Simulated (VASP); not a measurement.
Here is a VASP 6.6.1 calculation.

Contents of INCAR:

```
SYSTEM = Ba2MgB2
ALGO = Normal ; EDIFF = 1E-6
ENCUT = 600 ; GGA = PE
GGA_COMPAT = .False. ; ISIF = 2
ISMEAR = 0 ; LASPH = .True.
LCHARG = .False. ; LREAL = .False.
LWAVE = .False. ; NBANDS = 26
NELM = 120 ; PREC = Accurate
SIGMA = 0.1
```

Contents of KPOINTS:

```
k-points
0
Gamma
  6 6 6
  0 0 0
```

File POSCAR:

```
Ba2MgB2
1.0
   -2.2085192418      2.2085192418      5.4261278003
    2.2085192418     -2.2085192418      5.4261278003
    2.2085192418      2.2085192418     -5.4261278003
Ba Mg B
2 1 2
Direct
    0.7500000000      0.2500000000      0.5000000000
    0.2500000000      0.7500000000      0.5000000000
    0.0000000000      0.0000000000      0.0000000000
    0.3880000000      0.3880000000      0.0000000000
    0.6120000000      0.6120000000      0.0000000000
```

Potentials or basis: VASP PAW PBE potentials, release 64 (Ba_sv, Mg_sv, B).

Run with:

```sh
$ cat potpaw_PBE.64/Ba_sv/POTCAR potpaw_PBE.64/Mg_sv/POTCAR potpaw_PBE.64/B/POTCAR > POTCAR
$ mpirun -np 1 vasp_std > vasp.out
```

Task: What does it give for the pressure?

Result: 14.8 GPa.

Task: What does it give for the largest force?

Result: 4.150 eV/Å.

Task: Predict the band gap on the k mesh.

Result: Zero (bands 18 and 19 overlap by 0.75 eV).

Stress tensor (GPa, compression positive):
```
19.66  0.00  0.00
 0.00 19.66  0.00
 0.00  0.00  5.06
```

Caveat: the cutoff is under 1.25 times the usual one of these potentials, so pressure, stress and relaxed cells hold a basis-set (Pulay) error; the cell stands under pressure; spin-orbit coupling is left out, which moves the levels of the heavy elements; forces of over 1 eV/Å act on the atoms, so gaps and moduli don't describe the material at rest.

Follow-up:

There is a fault in the input of the VASP run above. ENCUT = 600 eV leaves little margin over the default cutoff (ENMAX) of the Mg_sv potential. An incomplete basis shows most in the stress, where it acts as a false pressure (Pulay stress), and so also in a relaxed cell. The usual choice for stresses is about 1.3 times the largest ENMAX.

So the calculation was run again with this line in the INCAR, and nothing else changed:

```
ENCUT = 650
```

|  | first run | second run |
| --- | --- | --- |
| pressure (GPa) | 14.79 | 14.73 |
| largest force on an atom (eV/Å) | 4.150 | 4.150 |

Here the values hardly move, which could only be known by checking.

Both runs used VASP 6.6.1, the later one in a build with local bug fixes that don't change this comparison. The second took 101 s on one core of an Intel Xeon 6975P-C, on a shared host.
